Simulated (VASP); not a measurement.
Here is a VASP 6.6.1 calculation.

Contents of INCAR:

```
PREC = Accurate
ENCUT = 600
EDIFF = 1E-6
ISMEAR = 0
SIGMA = 0.2
LREAL = False
LASPH = True
NELM = 120
ALGO = Normal
ISIF = 2
LWAVE = False
LCHARG = False
GGA = PE
NBANDS = 41
GGA_COMPAT = False
```

File KPOINTS:

```
Automatic mesh
0
Gamma
  4 4 3
```

Contents of POSCAR:

```
MgZn4O
1.0
    4.0516101518     -0.0000000028      0.0000000000
   -2.0258050735      3.5087973191      0.0000000000
    0.0000000000      0.0000000000      9.0763175281
Mg Zn O
1 4 1
Direct
    0.0000000000      0.0000000000      0.5000000000
    0.3333333333      0.6666666667      0.3381616432
    0.6666666667      0.3333333333      0.6618383568
    0.0000000000      0.0000000000      0.1956710871
    0.0000000000      0.0000000000      0.8043289129
    0.0000000000      0.0000000000      0.0000000000
```

Potentials or basis: VASP PAW PBE potentials, release 64 (Mg_sv, Zn, O).

Run with:

```bash
$ cat potpaw_PBE.64/Mg_sv/POTCAR potpaw_PBE.64/Zn/POTCAR potpaw_PBE.64/O/POTCAR > POTCAR
$ mpirun -np 1 vasp_std > vasp.out
```

(1) Estimate the pressure.

(2) Estimate the band gap on the k mesh.

(3) What does it give for the largest force?

Answers

(1) 0.0 GPa.

(2) zero (band 32 reaches 3.58 eV, above the bottom of band 33 at 0.32 eV).

(3) 0.153 eV/Å.

Caveat: the k points lie up to 0.45 Å⁻¹ apart; the cutoff is under 1.25 times the usual one of these potentials, so pressure, stress and relaxed cells hold a basis-set (Pulay) error.

A second look at the settings:

There is a fault in the input of the VASP run above. ENCUT = 600 eV leaves little margin over the default cutoff (ENMAX) of the Mg_sv potential. An incomplete basis shows most in the stress, where it acts as a false pressure (Pulay stress), and so also in a relaxed cell. The usual choice for stresses is about 1.3 times the largest ENMAX.

So the calculation was run again with this line in the INCAR, and nothing else changed:

```
ENCUT = 650
```

|  | first run | second run |
| --- | --- | --- |
| pressure (GPa) | 0.03 | -0.02 |
| largest force on an atom (eV/Å) | 0.153 | 0.152 |

Here the changes are small in absolute terms, which could only be known by checking.

Both runs used VASP 6.6.1, the later one in a build with local bug fixes that don't change this comparison. The second took 62 s on one core of an Intel Xeon 6975P-C, on a shared host.
